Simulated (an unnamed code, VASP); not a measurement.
**One calculation of Mg9O8, two programs**

```xyz
17
Lattice="0.0000 4.0260 4.0260 4.0260 0.0000 4.0260 4.0260 4.0260 0.0000" Properties=species:S:1:pos:R:3 pbc="T T T"
Mg    0.0351   -0.0382   -0.0142
Mg    1.6828    2.3483    0.3297
Mg    2.0271   -0.0383    1.9782
Mg    4.0653    2.0008    1.9740
Mg    0.1031    2.1037    1.9098
Mg    1.9241    3.9275    1.9117
Mg    2.0863    1.9470    3.9521
Mg    4.1269    3.9275    4.1146
Mg    2.8189    5.2407    3.2194
O     2.0573    1.9717    2.0853
O     3.9804    4.0743    2.0582
O     3.9532    1.9719    3.9817
O     6.0799    4.1055    3.9848
O     2.0472    3.8082    3.9927
O     4.2553    6.0027    3.9913
O     4.0109    4.0433    6.0540
O     6.0741    6.0032    5.8088
```

Alike in both runs: functional PBE; k mesh 2 × 2 × 2; occupations gaussian, width 0.05 eV; no spin polarisation.

The unnamed code relaxed the structure, and its values are those at the end. VASP's run is a single point on that final structure, the one shown.

|  | VASP | unnamed code |
| --- | --- | --- |
| version | VASP 6.6.1 | unnamed code |
| potentials or method | VASP PAW PBE potentials, release 64 (Mg_sv, O), cutoff 520 eV | scalar-relativistic, plane waves, PAW |
| valence electrons in the cell | 138 | 138 |

|  | VASP | unnamed code | unnamed code less VASP |
| --- | --- | --- | --- |
| rms of the force components (eV/Å) | 0.010 | 0.009 | -0.0009 |

With one functional, cell and mesh, what is left measures potentials, basis and numerics.

The k mesh is coarse, so the values compare programs but aren't converged. Noted on VASP's run: the cutoff is short for stress, so the pressure is rough.

A second look at the settings:

There is a fault in the input of the VASP run above. ENCUT = 520 eV leaves little margin over the default cutoff (ENMAX) of the Mg_sv potential. An incomplete basis shows most in the stress, where it acts as a false pressure (Pulay stress), and so also in a relaxed cell. The usual choice for stresses is about 1.3 times the largest ENMAX.

The run was repeated with this line in the INCAR, all else as before:

```
ENCUT = 650
```

|  | first run | second run |
| --- | --- | --- |
| pressure (GPa) | 85.18 | 86.79 |
| largest force on an atom (eV/Å) | 0.038 | 0.038 |

With the change the pressure rises by 1.61 GPa. As far as this setting goes, the second run's values are the better ones. The other settings and the input cell are as before, and weren't tested.

Both runs used VASP 6.6.1, the later one in a build with local bug fixes that don't change this comparison.

The programs were launched with these commands:

- VASP: `mpirun -np 1 vasp_std > vasp.out`
- unnamed code: `dft run input.yaml --threads 1 --pin off --max-ram 3072MiB --backend cpu --events-out ev --progress --plain --runs-dir out`
